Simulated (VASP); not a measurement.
# PbSe (Clausthalite) (Fm-3m) in VASP: G0W0 quasiparticle levels with LDA

Aim: the G0W0 quasiparticle levels of PbSe (Clausthalite) with LDA.

All numbers are computed with VASP 6.6.1; they aren't measurements. Logs are shortened: lines on timing, memory, paths and dates and some standing lists are left out, and cuts for length are marked.

## 1. The cell of the first run

It takes space group Fm-3m (No. 225, cubic). The conventional cell has a = 6.139 Å, b = 6.139 Å, c = 6.139 Å, α = 90.00°, β = 90.00°, γ = 90.00°. Pb (site symmetry m-3m) has 6 Se at 3.07 Å within 4.0 Å. Se (site symmetry m-3m) has 6 Pb at 3.07 Å within 4.0 Å.

## 2. G0W0 quasiparticle levels, LDA

POSCAR

```
PbSe
1.0
    0.0000000000      3.0696893648      3.0696893648
    3.0696893648      0.0000000000      3.0696893648
    3.0696893648      3.0696893648      0.0000000000
Pb Se
1 1
Direct
    0.0000000000      0.0000000000      0.0000000000
    0.5000000000      0.5000000000      0.5000000000
```

INCAR.step1

```
SYSTEM = PbSe
ALGO     = Normal         ! electronic algorithm
EDIFF    = 1E-8           ! SCF threshold, eV
ENCUT    = 500            ! plane-wave cutoff, eV
GGA      = CA             ! functional
ISMEAR   = 0              ! smearing method
LASPH    = .TRUE.         ! aspherical terms in the spheres
LCHARG   = .FALSE.        ! write CHGCAR
LREAL    = .FALSE.        ! projectors in reciprocal space
LWAVE    = .TRUE.         ! write WAVECAR
NELM     = 60             ! most SCF steps
PREC     = Accurate       ! precision mode
SIGMA    = 0.01           ! smearing width, eV
```

INCAR.step2

```
SYSTEM = PbSe
ALGO     = Exact          ! electronic algorithm
EDIFF    = 1E-8           ! SCF threshold, eV
ENCUT    = 500            ! plane-wave cutoff, eV
GGA      = CA             ! functional
ISMEAR   = 0              ! smearing method
ISTART   = 1            
LASPH    = .TRUE.         ! aspherical terms in the spheres
LCHARG   = .FALSE.        ! write CHGCAR
LOPTICS  = .TRUE.         ! frequency-dependent dielectric function
LREAL    = .FALSE.        ! projectors in reciprocal space
LWAVE    = .TRUE.         ! write WAVECAR
NBANDS   = 71             ! bands
NELM     = 1              ! most SCF steps
PREC     = Accurate       ! precision mode
SIGMA    = 0.01           ! smearing width, eV
```

INCAR.step3

```
SYSTEM = PbSe
ALGO     = EVGW0          ! electronic algorithm
EDIFF    = 1E-8           ! SCF threshold, eV
ENCUT    = 500            ! plane-wave cutoff, eV
ENCUTGW  = 80.0           ! cutoff of the response function
GGA      = CA             ! functional
ISMEAR   = 0              ! smearing method
ISTART   = 1            
LASPH    = .TRUE.         ! aspherical terms in the spheres
LCHARG   = .FALSE.        ! write CHGCAR
LREAL    = .FALSE.        ! projectors in reciprocal space
LWAVE    = .FALSE.        ! write WAVECAR
NBANDS   = 71             ! bands
NBANDSGW = 19           
NELMGW   = 1            
NOMEGA   = 48             ! frequency points
PREC     = Accurate       ! precision mode
PRECFOCK = Fast         
SIGMA    = 0.01           ! smearing width, eV
```

KPOINTS

```
k-points
0
G
  4 4 4
  0 0 0
```

Potentials or basis: VASP PAW LDA potentials, release 64 (Pb_d_GW, Se_GW).

Started as:

```sh
$ cat potpaw_LDA.64/Pb_d_GW/POTCAR potpaw_LDA.64/Se_GW/POTCAR > POTCAR
$ cp INCAR.step1 INCAR
$ mpirun -np 1 vasp_std > vasp.out
$ cp INCAR.step2 INCAR
$ mpirun -np 1 vasp_std > vasp.out
$ cp INCAR.step3 INCAR
$ mpirun -np 1 vasp_std > vasp.out
```

OUTCAR:

```text
SYSTEM = PbSe
   EDIFF = 1E-8
   ENCUT = 500
   ENCUTGW = 80.0
   GGA = CA
   ISMEAR = 0
   ISTART = 1
   LASPH = .TRUE.
   LREAL = .FALSE.
   NELMGW = 1
   PREC = Accurate
   PRECFOCK = Fast

 ion  position               nearest neighbor table
   1  0.000  0.000  0.000-
   2  0.500  0.500  0.500-

  LATTYP: Found a face centered cubic cell.
 ALAT       =     6.1393787296

  Lattice vectors:

 A1 = (   0.0000000000,   3.0696893648,   3.0696893648)
 A2 = (   3.0696893648,   0.0000000000,   3.0696893648)
 A3 = (   3.0696893648,   3.0696893648,   0.0000000000)

Analysis of symmetry for initial positions (statically):
=====================================================================
 Subroutine PRICEL returns:
 Original cell was already a primitive cell.

 Routine SETGRP: Setting up the symmetry group for a
 face centered cubic supercell.

 Subroutine GETGRP returns: Found 48 space group operations
 (whereof 48 operations were pure point group operations)
 out of a pool of 48 trial point group operations.

The static configuration has the point symmetry O_h .

Analysis of symmetry for dynamics (positions and initial velocities):
=====================================================================
 Subroutine PRICEL returns:
 Original cell was already a primitive cell.

 Routine SETGRP: Setting up the symmetry group for a
 face centered cubic supercell.

 Subroutine GETGRP returns: Found 48 space group operations
 (whereof 48 operations were pure point group operations)
 out of a pool of 48 trial point group operations.

The dynamic configuration has the point symmetry O_h .

 Subroutine INISYM returns: Found 48 space group operations
 (whereof 48 operations are pure point group operations),
 and found     1 'primitive' translations

----------------------------------------------------------------------------------------

                                     Primitive cell

  volume of cell :      57.8513

  direct lattice vectors                    reciprocal lattice vectors
     0.000000000  3.069689365  3.069689365    -0.162882931  0.162882931  0.162882931
     3.069689365  0.000000000  3.069689365     0.162882931 -0.162882931  0.162882931
     3.069689365  3.069689365  0.000000000     0.162882931  0.162882931 -0.162882931

  length of vectors
     4.341196332  4.341196332  4.341196332     0.282121512  0.282121512  0.282121512

  position of ions in fractional coordinates (direct lattice)
     0.000000000  0.000000000  0.000000000
     0.500000000  0.500000000  0.500000000

  ion indices of the primitive-cell ions
   primitive index   ion index
                 1           1
                 2           2

----------------------------------------------------------------------------------------

 KPOINTS: k-points

Automatic generation of k-mesh.
 Grid dimensions read from file:
 generate k-points for:    4    4    4

 Generating k-lattice:

  Cartesian coordinates                     Fractional coordinates (reciprocal lattice)
    -0.040720733  0.040720733  0.040720733     0.250000000  0.000000000  0.000000000
     0.040720733 -0.040720733  0.040720733     0.000000000  0.250000000  0.000000000
     0.040720733  0.040720733 -0.040720733     0.000000000  0.000000000  0.250000000

  Length of vectors
     0.070530378  0.070530378  0.070530378

  Shift w.r.t. Gamma in fractional coordinates (k-lattice)
     0.000000000  0.000000000  0.000000000

 Subroutine IBZKPT returns following result:
 ===========================================

 Found      8 irreducible k-points:

 Following reciprocal coordinates:
            Coordinates               Weight
  0.000000  0.000000  0.000000      1.000000
  0.250000  0.000000  0.000000      8.000000
  0.500000  0.000000  0.000000      4.000000
  0.250000  0.250000  0.000000      6.000000
  0.500000  0.250000  0.000000     24.000000
 -0.250000  0.250000  0.000000     12.000000
  0.500000  0.500000  0.000000      3.000000
 -0.250000  0.500000  0.250000      6.000000
   k-points           NKPTS =      8   k-points in BZ     NKDIM =     64   number of bands    NBANDS=     71
   number of dos      NEDOS =    301   number of ions     NIONS =      2
   total plane-waves  NPLWV =  32768
   dimension x,y,z NGX =    32 NGY =   32 NGZ =   32
   dimension x,y,z NGXF=    64 NGYF=   64 NGZF=   64
   ions per type =               1   1
   NGX,Y,Z   is equivalent  to a cutoff of  12.25, 12.25, 12.25 a.u.
   NGXF,Y,Z  is equivalent  to a cutoff of  24.51, 24.51, 24.51 a.u.
 SYSTEM =  PbSe
   PREC   = accura    normal or accurate (medium, high low for compatibility)
   ISTART =      1    job   : 0-new  1-cont  2-samecut
   ICHARG =      0    charge: 1-file 2-atom 10-const
   ISPIN  =      1    spin polarized calculation?
   LNONCOLLINEAR =      F non collinear calculations
   LSORBIT =      F    spin-orbit coupling
   LASPH  =      T    aspherical Exc in radial PAW
   ENCUT  =  500.0 eV  36.75 Ry    6.06 a.u.   7.92  7.92  7.92*2*pi/ulx,y,z
   NELM   =     60;   NELMIN=  2; NELMDL=  0     # of ELM steps
   EDIFF  = 0.1E-07   stopping-criterion for ELM
   LREAL  =      F    real-space projection
   EDIFFG = 0.1E-06   stopping-criterion for IOM
   NSW    =      0    number of steps for IOM
   IBRION =     -1    ionic relax: 0-MD 1-quasi-New 2-CG
   NFREE  =      0    steps in history (QN), initial steepest desc. (CG)
   ISIF   =      0    stress and relaxation
   ISYM   =      3    0-nonsym 1-usesym 2-fastsym
   POTIM  = 0.5000    time-step for ionic-motion
   TEBEG  =    0.0;   TEEND  =   0.0 temperature during run
   PSTRESS=    0.0 pullay stress
   NELECT =      22.0000    total number of electrons
   NUPDOWN=      -1.0000    fix difference up-down
   EMIN   =  10.00;   EMAX   =-10.00  energy-range for DOS
   EFERMI =   0.00;   METHOD = LEGACY
   ISMEAR =     0;   SIGMA  =   0.01  broadening in eV -4-tet -1-fermi 0-gaus
   EFERMI_NEDOS =   21; number of points for ismear=-14 and -15
   IALGO  =     38    algorithm
   IMIX   =      4    mixing-type and parameters
     AMIX     =   0.40;   BMIX     =  1.00
     AMIX_MAG =   1.60;   BMIX_MAG =  1.00
  volume/ion in A,a.u.               =      28.93       195.20
  Fermi-wavevector in a.u.,A,eV,Ry     =   1.186073  2.241352 19.140246  1.406768
  Thomas-Fermi vector in A             =   2.322253
   LORBIT       =      0    0 simple, 1 ext, 2 COOP (PROOUT), +10 PAW based schemes
   GGA     = CA    functional components
   LHFCALC =     T    Hartree Fock is set to
   PRECFOCK=fast      Normal, Fast or Accurate (Low or Medium for compatibility)
   ENCUT4O =  -1.0   cutoff for four orbital integrals eV
   NKREDX  =     1    reduce k-point grid by
   NKREDY  =     1    reduce k-point grid by
   NKREDZ  =     1    reduce k-point grid by
   AEXX    =    1.0000 exact exchange contribution
   HFSCREEN=    0.0000 screening length (either q_TF or 0.3 A-1)
   HFSCREENC=   0.0000 screening length for correlation (either q_TF or 0.3 A-1)
   ENCUTFOCK=  -1.0 apply spherical cutoff to Coloumb kernel
   IVDW    =     0    specifies the selected vdW correction
   LEPSILON=     F    determine dielectric tensor
   LRPA    =     F    only Hartree local field effects (RPA)
   LRPAFORCE           =     F    calculate RPA forces
   ENCUTGW             =  80.0    cutoff for response function in eV
   ENCUTGWSOFT         =  64.0    soft cutoff for Coulomb kernel in GW response function in eV
   ENCUTLF             =  -1.0    cutoff for local field effects
   NELMGW              =     1    number of iterations in solving QP/BSE equation
   NELMHF              =     1    number of iterations in the inner HF iteration
   NKREDLFX            =     1    NKREDLFY  =   1   NKREDLFZ  =   1
 non-spin polarized calculation
 Gauss-broadening in eV      SIGMA  =   0.01
  energy-cutoff  :      500.00
  volume of cell :       57.85
 maximum number of plane-waves:      1480
  NGX = 18; NGY = 18; NGZ = 18
   NGX = 15   NGY = 15   NGZ = 15
 maximum number of plane-waves:       113
 NGX is ok and might be reduce to    14

 QP shifts <psi_nk| G(iteration)W_0 |psi_nk>: iteration 1
 for sc-GW calculations column KS-energies equals QP-energies in previous step
 and V_xc(KS)=  KS-energies - (<T + V_ion + V_H > + <T+V_H+V_ion>^1  + <V_x>^1)

 k-point   1 :       0.0000    0.0000    0.0000
  band No.  KS-energies  QP-energies   sigma(KS)   V_xc(KS)     V^pw_x(r,r')   Z            occupation Imag(sigma)

      1    -135.8535    -163.5444     -29.1957       6.2337     -36.1201       0.7816       2.0000       1.2220
      2     -13.7668     -22.1927     -20.3790      -9.8454     -25.2278       0.7999       2.0000       1.1382
      3     -13.7668     -22.1927     -20.3790      -9.8454     -25.2278       0.7999       2.0000       1.1382
      4     -13.7668     -22.1927     -20.3790      -9.8454     -25.2278       0.7999       2.0000       1.1382
      5     -13.7668     -22.1927     -20.3790      -9.8454     -25.2278       0.7999       2.0000       1.1382
      6     -13.7668     -22.1927     -20.3790      -9.8454     -25.2278       0.7999       2.0000       1.1382
[... 11 lines left out ...]
     18      11.0013      11.7707      -6.0204      -6.9328      -1.7763       0.8434       0.0000      -0.8972
     19      11.1670      11.9012      -7.9523      -8.8169      -3.8860       0.8491       0.0000      -0.8789

 k-point   2 :       0.2500    0.0000    0.0000
  band No.  KS-energies  QP-energies   sigma(KS)   V_xc(KS)     V^pw_x(r,r')   Z            occupation Imag(sigma)

      1    -135.8534    -163.5602     -29.1957       6.2340     -36.1201       0.7820       2.0000       1.2220
      2     -13.7797     -22.2020     -20.3856      -9.8645     -25.2617       0.8005       2.0000       1.1590
      3     -13.7797     -22.2020     -20.3856      -9.8645     -25.2617       0.8005       2.0000       1.1590
      4     -13.7643     -22.1961     -20.3610      -9.8288     -25.1912       0.8006       2.0000       1.1308
      5     -13.7499     -22.1896     -20.3916      -9.8390     -25.2275       0.7998       2.0000       1.1296
      6     -13.7499     -22.1896     -20.3916      -9.8390     -25.2275       0.7998       2.0000       1.1296
[... 11 lines left out ...]
     18      13.9949      15.0092      -7.5593      -8.7476      -3.1695       0.8536       0.0000      -1.1606
     19      14.7951      15.8138      -8.6884      -9.8851      -4.2363       0.8512       0.0000      -1.2180
[... 96 lines left out ...]
      1    -135.8534    -163.5467     -29.1956       6.2339     -36.1200       0.7816       2.0000       1.2220
      2     -13.8950     -22.0290     -20.0969      -9.9481     -25.0956       0.8015       2.0000       1.2671
      3     -13.7843     -22.1996     -20.3294      -9.8230     -25.1615       0.8010       2.0000       1.1344
      4     -13.7490     -22.1861     -20.4302      -9.8731     -25.3079       0.7992       2.0000       1.1500
      5     -13.7212     -22.1782     -20.4234      -9.8384     -25.2510       0.7990       2.0000       1.1219
      6     -13.7212     -22.1782     -20.4234      -9.8384     -25.2510       0.7990       2.0000       1.1219
[... 11 lines left out ...]
     18      15.6217      16.8102      -8.0488      -9.4496      -3.4885       0.8484       0.0000      -1.2170
     19      15.6217      16.8102      -8.0488      -9.4496      -3.4885       0.8484       0.0000      -1.2170

 k-point   8 :      -0.2500    0.5000    0.2500
  band No.  KS-energies  QP-energies   sigma(KS)   V_xc(KS)     V^pw_x(r,r')   Z            occupation Imag(sigma)

      1    -135.8535    -163.5497     -29.1957       6.2335     -36.1200       0.7817       2.0000       1.2220
      2     -13.8590     -22.0698     -20.1770      -9.9305     -25.1467       0.8013       2.0000       1.2384
      3     -13.7682     -22.1999     -20.4093      -9.8744     -25.2946       0.8004       2.0000       1.1642
      4     -13.7537     -22.1914     -20.3747      -9.8305     -25.2046       0.8002       2.0000       1.1283
      5     -13.7537     -22.1914     -20.3747      -9.8305     -25.2046       0.8002       2.0000       1.1283
      6     -13.7212     -22.1784     -20.4235      -9.8384     -25.2511       0.7990       2.0000       1.1219
[... 11 lines left out ...]
     18      15.5716      16.6638      -8.7538     -10.0391      -4.2886       0.8498       0.0000      -1.1717
     19      15.6418      16.8796      -8.0385      -9.4992      -3.4784       0.8474       0.0000      -1.2080
```

Wall time 6.9 min (1 thread of Intel Xeon 8259CL, shared host); peak memory 0.56 GiB.

Results:

| Item | Value |
| --- | --- |
| Band gap on the k mesh, mean-field level | 0.19 eV, direct |
| Quasiparticle gap | 1.07 eV |
| Least direct quasiparticle gap | 1.07 eV |

Caveat: the k points lie up to 0.44 Å⁻¹ apart; screening cutoff and mesh are small and nothing is extrapolated, so the quasiparticle values aren't converged; spin-orbit coupling is left out, which moves the levels of the heavy elements. A k mesh can miss the band edges.

A second look at the settings:

There is a warning in the output of the VASP run above:

```
Automatic setting of frequency mesh for GW failed. Frequency mesh
properly not suitable for determining QP energies. Consider
increasing number of kpoints.
```

The frequency grid, with NOMEGA = 48 and OMEGAMAX left to VASP, is too coarse for a Kohn–Sham gap of 0.19 eV. The warning speaks of k-points, but it appears when OMEGAMAX/NOMEGA is more than about half the Kohn–Sham gap, and a denser frequency grid ends it on the same k mesh.

The run was repeated with these lines in the INCAR, all else as before:

```
NOMEGA = 352
OMEGAMAX = 30
```

The warning no longer appears. A third run, with NOMEGA = 528, tests whether that is enough.

|  | first run | second run | third run |
| --- | --- | --- | --- |
| quasiparticle gap (eV) | 1.07 | 0.44 | 0.41 |

The coarse grid made the gap 0.63 eV wider than the second run's. Refining further moves it by only 0.03 eV, so about 0.41 eV is the value to keep from these settings. The k mesh, the bands and the response cutoff are unchanged, so this says nothing about their convergence.

All runs used VASP 6.6.1, the later ones in a build with local bug fixes that don't change this comparison. The second took 172 s on one core of an Intel Xeon 6975P-C, on a shared host.
